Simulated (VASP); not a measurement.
# Be3Ga in VASP: further runs

Be3Ga is run at these levels: PBE; tasks: relaxation of cell and atoms, single point.

Everything below comes from runs of VASP 6.6.1. Logs are shortened: lines on timing, memory, paths and dates and some standing lists are left out, and cuts for length are marked.

### 1 The cell of the first run

Symmetry: P4/mmm, No. 123, tetragonal system. The conventional cell has a = 3.390 Å, b = 3.390 Å, c = 3.355 Å, α = 90.00°, β = 90.00°, γ = 90.00°. Be (site symmetry mmm) has 8 Be at 2.38 to 2.40 Å and 4 Ga at 2.38 Å within 3.2 Å. Be (site symmetry 4/mmm) has 8 Be at 2.38 Å and 4 Ga at 2.40 Å within 3.2 Å. Within 3.2 Å of Ga (site symmetry 4/mmm) lie 12 Be at 2.38 to 2.40 Å.

### 2 Relaxation of cell and atoms, PBE

Input file INCAR:

```
  ALGO = Fast
  EDIFF = 1E-6
  EDIFFG = -0.04
  ENCUT = 600
  GGA = PE
  IBRION = 2
  ISIF = 3
  ISMEAR = 0
  LASPH = True
  LCHARG = False
  LREAL = False
  LWAVE = False
  NELM = 100
  NSW = 90
  PREC = Accurate
  SIGMA = 0.1
```

Input file KPOINTS:

```
k-points
0
Gamma
  6 6 6
```

Input file POSCAR:

```
Be3Ga
1.0
    3.3897395290      0.0000000000      0.0000000000
    0.0000000000      3.3897395290      0.0000000000
    0.0000000000      0.0000000000      3.3548977378
Be Ga
3 1
Direct
    0.0000000000      0.5000000000      0.5000000000
    0.5000000000      0.0000000000      0.5000000000
    0.5000000000      0.5000000000      0.0000000000
    0.0000000000      0.0000000000      0.0000000000
```

Potentials or basis: VASP PAW PBE potentials, release 64 (Be, Ga_d).

Run with:

```
$ cat potpaw_PBE.64/Be/POTCAR potpaw_PBE.64/Ga_d/POTCAR > POTCAR
$ mpirun -np 1 vasp_std > vasp.out
```

OUTCAR:

```text
EDIFF = 1E-6
   EDIFFG = -0.04
   ENCUT = 600
   GGA = PE
   IBRION = 2
   ISIF = 3
   ISMEAR = 0
   LASPH = True
   LREAL = False
   NELM = 100
   NSW = 90
   PREC = Accurate

 ion  position               nearest neighbor table
   1  0.000  0.500  0.500-   3 2.38   4 2.38   3 2.38   4 2.38   4 2.38   4 2.38   3 2.38   3 2.38

   2  0.500  0.000  0.500-   3 2.38   4 2.38   3 2.38   4 2.38   3 2.38   3 2.38   4 2.38   4 2.38

   3  0.500  0.500  0.000-   1 2.38   2 2.38   1 2.38   2 2.38   2 2.38   2 2.38   1 2.38   1 2.38
                             4 2.40   4 2.40   4 2.40   4 2.40
   4  0.000  0.000  0.000-   1 2.38   2 2.38   1 2.38   2 2.38   1 2.38   1 2.38   2 2.38   2 2.38
                             3 2.40   3 2.40   3 2.40   3 2.40

  LATTYP: Found a simple tetragonal cell.
 ALAT       =     3.3897395290
 C/A-ratio  =     0.9897213957

  Lattice vectors:

 A1 = (   3.3897395290,   0.0000000000,   0.0000000000)
 A2 = (   0.0000000000,   3.3897395290,   0.0000000000)
 A3 = (   0.0000000000,   0.0000000000,   3.3548977378)

Analysis of symmetry for initial positions (statically):
=====================================================================
 Subroutine PRICEL returns:
 Original cell was already a primitive cell.

 Routine SETGRP: Setting up the symmetry group for a
 simple tetragonal supercell.

 Subroutine GETGRP returns: Found 16 space group operations
 (whereof 16 operations were pure point group operations)
 out of a pool of 16 trial point group operations.

The static configuration has the point symmetry D_4h.

Analysis of symmetry for dynamics (positions and initial velocities):
=====================================================================
 Subroutine PRICEL returns:
 Original cell was already a primitive cell.

 Routine SETGRP: Setting up the symmetry group for a
 simple tetragonal supercell.

 Subroutine GETGRP returns: Found 16 space group operations
 (whereof 16 operations were pure point group operations)
 out of a pool of 16 trial point group operations.

The dynamic configuration has the point symmetry D_4h.

 Subroutine INISYM returns: Found 16 space group operations
 (whereof 16 operations are pure point group operations),
 and found     1 'primitive' translations

----------------------------------------------------------------------------------------

                                     Primitive cell

  volume of cell :      38.5489

  direct lattice vectors                    reciprocal lattice vectors
     3.389739529  0.000000000  0.000000000     0.295007918  0.000000000  0.000000000
     0.000000000  3.389739529  0.000000000     0.000000000  0.295007918  0.000000000
     0.000000000  0.000000000  3.354897738     0.000000000  0.000000000  0.298071679

  length of vectors
     3.389739529  3.389739529  3.354897738     0.295007918  0.295007918  0.298071679

  position of ions in fractional coordinates (direct lattice)
     0.000000000  0.500000000  0.500000000
     0.500000000  0.000000000  0.500000000
     0.500000000  0.500000000  0.000000000
     0.000000000  0.000000000  0.000000000

  ion indices of the primitive-cell ions
   primitive index   ion index
                 1           1
                 2           2
                 3           3
                 4           4

----------------------------------------------------------------------------------------

 KPOINTS: k-points

Automatic generation of k-mesh.
 Grid dimensions read from file:
 generate k-points for:    6    6    6

 Generating k-lattice:

  Cartesian coordinates                     Fractional coordinates (reciprocal lattice)
     0.049167986  0.000000000  0.000000000     0.166666667  0.000000000  0.000000000
     0.000000000  0.049167986  0.000000000     0.000000000  0.166666667  0.000000000
     0.000000000  0.000000000  0.049678613     0.000000000  0.000000000  0.166666667

  Length of vectors
     0.049167986  0.049167986  0.049678613

  Shift w.r.t. Gamma in fractional coordinates (k-lattice)
     0.000000000  0.000000000  0.000000000

 Subroutine IBZKPT returns following result:
 ===========================================

 Found     40 irreducible k-points:

 Following reciprocal coordinates:
            Coordinates               Weight
  0.000000  0.000000  0.000000      1.000000
  0.166667  0.000000  0.000000      4.000000
  0.333333  0.000000  0.000000      4.000000
  0.500000  0.000000  0.000000      2.000000
  0.166667  0.166667  0.000000      4.000000
  0.333333  0.166667  0.000000      8.000000
[... 16 lines left out ...]
  0.333333  0.000000  0.333333      8.000000
  0.500000  0.000000  0.333333      4.000000
 [... further k-points ...]
   k-points           NKPTS =     40   k-points in BZ     NKDIM =     40   number of bands    NBANDS=     13
   number of dos      NEDOS =    301   number of ions     NIONS =      4
   total plane-waves  NPLWV =  21952
   dimension x,y,z NGX =    28 NGY =   28 NGZ =   28
   dimension x,y,z NGXF=    56 NGYF=   56 NGZF=   56
   ions per type =               3   1
   NGX,Y,Z   is equivalent  to a cutoff of  13.73, 13.73, 13.87 a.u.
   NGXF,Y,Z  is equivalent  to a cutoff of  27.46, 27.46, 27.75 a.u.
 SYSTEM =  unknown system
   PREC   = accura    normal or accurate (medium, high low for compatibility)
   ISTART =      0    job   : 0-new  1-cont  2-samecut
   ICHARG =      2    charge: 1-file 2-atom 10-const
   ISPIN  =      1    spin polarized calculation?
   LNONCOLLINEAR =      F non collinear calculations
   LSORBIT =      F    spin-orbit coupling
   LASPH  =      T    aspherical Exc in radial PAW
   ENCUT  =  600.0 eV  44.10 Ry    6.64 a.u.   6.77  6.77  6.70*2*pi/ulx,y,z
   NELM   =    100;   NELMIN=  2; NELMDL= -5     # of ELM steps
   EDIFF  = 0.1E-05   stopping-criterion for ELM
   LREAL  =      F    real-space projection
   EDIFFG = -.4E-01   stopping-criterion for IOM
   NSW    =     90    number of steps for IOM
   IBRION =      2    ionic relax: 0-MD 1-quasi-New 2-CG
   NFREE  =      1    steps in history (QN), initial steepest desc. (CG)
   ISIF   =      3    stress and relaxation
   ISYM   =      2    0-nonsym 1-usesym 2-fastsym
   POTIM  = 0.5000    time-step for ionic-motion
   TEBEG  =    0.0;   TEEND  =   0.0 temperature during run
   PSTRESS=    0.0 pullay stress
   NELECT =      19.0000    total number of electrons
   NUPDOWN=      -1.0000    fix difference up-down
   EMIN   =  10.00;   EMAX   =-10.00  energy-range for DOS
   EFERMI =   0.00;   METHOD = LEGACY
   ISMEAR =     0;   SIGMA  =   0.10  broadening in eV -4-tet -1-fermi 0-gaus
   EFERMI_NEDOS =   21; number of points for ismear=-14 and -15
   IALGO  =     68    algorithm
   IMIX   =      4    mixing-type and parameters
     AMIX     =   0.40;   BMIX     =  1.00
     AMIX_MAG =   1.60;   BMIX_MAG =  1.00
  volume/ion in A,a.u.               =       9.64        65.04
  Fermi-wavevector in a.u.,A,eV,Ry     =   1.293169  2.443736 22.752844  1.672287
  Thomas-Fermi vector in A             =   2.424832
   LORBIT       =      0    0 simple, 1 ext, 2 COOP (PROOUT), +10 PAW based schemes
   GGA     = PE    functional components
   LHFCALC =     F    Hartree Fock is set to
   AEXX    =    0.0000 exact exchange contribution
   IVDW    =     0    specifies the selected vdW correction
   LEPSILON=     F    determine dielectric tensor
   LRPA    =     F    only Hartree local field effects (RPA)
 conjugate gradient relaxation of ions
 non-spin polarized calculation
 RMM-DIIS sequential band-by-band and
 Gauss-broadening in eV      SIGMA  =   0.10
  energy-cutoff  :      600.00
  volume of cell :       38.55
 maximum number of plane-waves:      1328
 NGX is ok and might be reduce to    28
   NGX = 13   NGY = 13   NGZ = 13

--------------------------------------- Ionic step        1  -------------------------------------------

 number of electron      19.0000011 magnetization

 Free energy of the ion-electron system (eV)
  ---------------------------------------------------
  ext. energy  EPLUGINS =         0.00000000
  ---------------------------------------------------
  free energy    TOTEN  =       -12.88602625 eV

  energy without entropy =      -12.87669514  energy(sigma->0) =      -12.88136070

------------------------ aborting loop because EDIFF is reached ----------------------------------------

  FORCE on cell =-STRESS in cart. coord.  units (eV):
  Direction    XX          YY          ZZ          XY          YZ          ZX
  --------------------------------------------------------------------------------------
  -------------------------------------------------------------------------------------
  Total        2.5445412      2.5445412      3.1016604      0.0000000      0.0000000      0.0000000
  in kB      105.7567568    105.7567568    128.9118646      0.0000000      0.0000000      0.0000000
  external PRESSURE =     113.4751261 kB  Pullay stress =       0.0000000 kB
[... 137 lines left out ...]
  energy  without entropy=      -13.0082958384  energy(sigma->0) =      -13.01087747

--------------------------------------- Ionic step        5  -------------------------------------------

 number of electron      18.9999993 magnetization

 Free energy of the ion-electron system (eV)
  ---------------------------------------------------
  ext. energy  EPLUGINS =         0.00000000
  ---------------------------------------------------
  free energy    TOTEN  =       -13.01390529 eV

  energy without entropy =      -13.00877907  energy(sigma->0) =      -13.01134218

 E-fermi :   6.9321     XC(G=0): -10.8913

 val. band max:        6.9249641464   @ k =   0.5000   0.5000   0.3333
 cond. band min:       7.0557013048   @ k =   0.1667   0.1667   0.5000
 fundamental gap:      0.1307371584
 Fermi energy:         6.9321151943

 k-point     1 :       0.0000    0.0000    0.0000
  band No.  band energies     occupation
      1      -8.2796      2.00000
      2      -8.2795      2.00000
      3      -8.1896      2.00000
      4      -8.1896      2.00000
      5      -8.1896      2.00000
      6      -4.9719      2.00000
      7       4.2865      2.00000
      8       4.2865      2.00000
      9       4.2942      2.00000
     10       8.0342      0.00000
     11       9.3291      0.00000
     12       9.3362      0.00000
     13      13.8581      0.00000
[... 353 lines left out ...]
 k-point    24 :       0.5000    0.0000    0.3333
  band No.  band energies     occupation
      1      -8.2815      2.00000
      2      -8.2504      2.00000
      3      -8.2325      2.00000
      4      -8.2196      2.00000
      5      -8.1572      2.00000
      6      -1.7476      2.00000
      7      -0.2721      2.00000
      8       2.4044      2.00000
      9       3.1678      2.00000
     10       8.8374      0.00000
     11       8.8520      0.00000
     12      11.6986      0.00000
     13      12.5766      0.00000

 [... further k-points ...]

------------------------ aborting loop because EDIFF is reached ----------------------------------------

  FORCE on cell =-STRESS in cart. coord.  units (eV):
  Direction    XX          YY          ZZ          XY          YZ          ZX
  --------------------------------------------------------------------------------------
  -------------------------------------------------------------------------------------
  Total        0.0387440      0.0387440      0.0754342      0.0000000      0.0000000      0.0000000
  in kB        1.4693609      1.4693609      2.8608356      0.0000000      0.0000000      0.0000000
  external PRESSURE =       1.9331858 kB  Pullay stress =       0.0000000 kB
[... 19 lines left out ...]
  FREE ENERGIE OF THE ION-ELECTRON SYSTEM (eV)
  ---------------------------------------------------
  free  energy   TOTEN  =       -13.0139052922 eV

  energy  without entropy=      -13.0087790694  energy(sigma->0) =      -13.01134218

 reached required accuracy - stopping structural energy minimisation
```

Run time: 36 s. Hardware: 1 thread of Intel Xeon 6975P-C (Granite Rapids), shared host; peak memory 0.17 GiB.

Results:

| Property | Result |
| --- | --- |
| Free energy | -13.0139 eV |
| Relaxed volume | 10.56 Å³/atom |
| Relaxed cell | a = 3.483 Å, b = 3.483 Å, c = 3.482 Å, α = 90.00°, β = 90.00°, γ = 90.00° |
| Space group after relaxing (to 0.05 Å) | Pm-3m (No. 221) |
| Energy gained by relaxing | 32.0 meV/atom |
| Ionic steps | 5 |
| Pressure after relaxing | 0.2 GPa |

Step by step:
| step | energy change (eV) | largest force (eV/Å) | pressure (GPa) | volume (Å³) |
| --- | --- | --- | --- | --- |
| 1 | 0.0000 | 0.0000 | 11.35 | 38.55 |
| 2 | -0.1273 | 0.0000 | -0.42 | 42.48 |
| 3 | -0.1275 | 0.0000 | -0.08 | 42.33 |
| 4 | -0.1274 | 0.0000 | 0.21 | 42.25 |
| 5 | -0.1279 | 0.0000 | 0.19 | 42.25 |

Final structure:
```xyz
4
Lattice="3.4833 0.0000 0.0000 0.0000 3.4833 0.0000 0.0000 0.0000 3.4818" Properties=species:S:1:pos:R:3 pbc="T T T"
Be    0.0000    1.7416    1.7409
Be    1.7416    0.0000    1.7409
Be    1.7416    1.7416    0.0000
Ga    0.0000    0.0000    0.0000
```

Caveat: the bands computed are all filled at some k points, so no gap is given.

### 3 Single point, PBE

This run uses another cell than the first one, of 10.49 Å³/atom, 1.088 times its volume.

Input file INCAR:

```
ALGO     = Normal         # electronic algorithm
EDIFF    = 1E-6           # SCF threshold, eV
ENCUT    = 520            # plane-wave cutoff, eV
GGA      = PE             # functional
ISIF     = 2              # what is computed and relaxed
ISMEAR   = 0              # smearing method
LASPH    = T              # aspherical terms in the spheres
LCHARG   = F              # write CHGCAR
LREAL    = F              # projectors in reciprocal space
LWAVE    = F              # write WAVECAR
NBANDS   = 18             # bands
NELM     = 80             # most SCF steps
PREC     = Accurate       # precision mode
SIGMA    = 0.1            # smearing width, eV
```

Input file KPOINTS:

```
k-points
0
Gamma
  14 14 14
```

Input file POSCAR:

```
Be3Ga
1.0
    3.4747944604      0.0000000000      0.0000000000
    0.0000000000      3.4747944604      0.0000000000
    0.0000000000      0.0000000000      3.4747944604
Be Ga
3 1
Direct
    0.0000000000      0.5000000000      0.5000000000
    0.5000000000      0.0000000000      0.5000000000
    0.5000000000      0.5000000000      0.0000000000
    0.0000000000      0.0000000000      0.0000000000
```

Potentials or basis: VASP PAW PBE potentials, release 64 (Be, Ga_d).

Run with:

```
$ cat potpaw_PBE.64/Be/POTCAR potpaw_PBE.64/Ga_d/POTCAR > POTCAR
$ mpirun -np 1 vasp_std > vasp.out
```

Wall time 34 s (1 thread of Intel Xeon 6975P-C (Granite Rapids), shared host); peak memory 0.21 GiB.

Results (log left out):

| Quantity | Value |
| --- | --- |
| Free energy | -13.0105 eV |
| Pressure | 0.1 GPa |

Levels at points of the mesh, in eV from the Fermi level:
```
           k point  band 7  band 8  band 9  band 10  band 11  band 12
(0.00, 0.00, 0.00)   -2.59   -2.59   -2.59     1.20     2.49     2.49
(0.50, 0.00, 0.00)   -8.31    0.48    0.48     0.73     0.73     2.45
(0.50, 0.50, 0.00)   -6.06   -6.06   -5.32     3.53     3.53     3.61
(0.50, 0.50, 0.50)   -4.94   -4.94   -4.33    -4.25    -0.80    -0.80
```

(Continued in part 2 of 2.)

Follow-up:

The output of one of the VASP runs behind these results (Be3Ga, PBE, 6×6×6 mesh) holds a warning:

```
Your highest band is occupied at some k-points! Unless you are
performing a calculation for an insulator or semiconductor, without
unoccupied bands, you have included TOO FEW BANDS!! Please increase
the parameter NBANDS in file INCAR to ensure that the highest band
is unoccupied at all k-points. It is always recommended to include
a few unoccupied bands to accelerate the convergence of
molecular-dynamics runs (even for insulators or semiconductors),
since the presence of unoccupied bands improves wavefunction
prediction and helps to suppress 'band-crossings'.
```

With 13 bands the highest one wasn't always empty. A run without an empty band can't tell whether further states should be occupied, and if they should, its results are off.

The run was repeated with this line in the INCAR, and nothing else changed:

```
NBANDS = 19
```

The warning no longer appears.

|  | first run | second run |
| --- | --- | --- |
| energy per atom, σ → 0 (eV) | -3.2528 | -3.2527 |
| relaxed volume per atom (Å³) | 10.56 | 10.60 |
| relaxed length of the first cell vector (Å) | 3.483 | 3.492 |
| relaxed length of the third cell vector (Å) | 3.482 | 3.478 |

Here the values hardly move, which could only be known by checking.

Both runs used VASP 6.6.1, the later one in a build with local bug fixes. The second took 33 s on one core of an Intel Xeon 6975P-C, on a shared host.
